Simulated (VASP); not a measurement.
Runs of VASP 6.6.1 on Sn3As. The structure is that of space group Fm-3m (No. 225), or close to it. The cells are those of the table. 

| task | cell | k mesh | cutoff (eV) | gap on the mesh (eV) | pressure (GPa) | relaxed volume (Å³/atom) |
| --- | --- | --- | --- | --- | --- | --- |
| relaxation of cell and atoms | relaxed from a = 5.584 Å, angles 60.0°, 4 atoms | 4 × 4 × 4 | 600 | - | -0.1 | 24.73 |
| single point | a = 5.185 Å, angles 60.0°, 4 atoms | 4 × 4 × 4 | 520 | none | 0.1 | - |
| relaxation of cell and atoms | relaxed from a = 5.185 Å, angles 60.0°, 4 atoms | 12 × 12 × 12 | 600 | - | 0.0 | 25.45 |
| single point | a = 5.584 Å, angles 60.0°, 4 atoms | 4 × 4 × 4 | 520 | none | (a) | - |
| single point | a = 5.243 Å, angles 60.0°, 4 atoms | 12 × 12 × 12 | 520 | none | -0.1 | - |

Alike in all rows: level PBE; potentials or basis VASP PAW PBE potentials, release 64 (Sn_d, As); no spin polarisation; smearing gaussian 0.1 eV.

Task: Estimate the missing entries.

Result: (a) -7.1.

Caveats: some runs use coarse meshes; spin-orbit coupling is left out, which moves the levels of the heavy elements; the bands computed are all filled at some k points, so no gap is given (some runs); the volume moved by over 15 % at a fixed basis, so the end points are rough (some runs).

A k mesh can miss the band edges, and the runs leave out spin-orbit coupling on As, Sn.

A gap of «none» marks levels without a gap at the run's occupations.

Wall time of the runs with 4 atoms in the input: PBE single point (3 runs), 25 s to 4.4 min each; PBE cell relaxation (2 runs), 86 s to 12 min each. They ran on one MPI rank of virtual AMD Turin. Launch command: `mpirun -np 1 vasp_std > vasp.out`. This isn't a like-for-like benchmark. The hosts were shared with other jobs, which can slow a run.

Checking the settings:

The output of one of the VASP runs behind these results (Sn3As, PBE, 4×4×4 mesh) holds a warning:

```
Your highest band is occupied at some k-points! Unless you are
performing a calculation for an insulator or semiconductor, without
unoccupied bands, you have included TOO FEW BANDS!! Please increase
the parameter NBANDS in file INCAR to ensure that the highest band
is unoccupied at all k-points. It is always recommended to include
a few unoccupied bands to accelerate the convergence of
molecular-dynamics runs (even for insulators or semiconductors),
since the presence of unoccupied bands improves wavefunction
prediction and helps to suppress 'band-crossings'.
```

With 28 bands the highest one wasn't always empty. A run without an empty band can't tell whether further states should be occupied, and if they should, its results are off.

The run was repeated with this line in the INCAR, and nothing else changed:

```
NBANDS = 40
```

The warning no longer appears.

|  | first run | second run |
| --- | --- | --- |
| relaxed volume per atom (Å³) | 24.73 | 24.74 |

Here the values hardly move, which could only be known by checking.

Both runs used VASP 6.6.1, the later one in a build with local bug fixes. The second took 110 s on one core of an Intel Xeon 6975P-C, on a shared host.
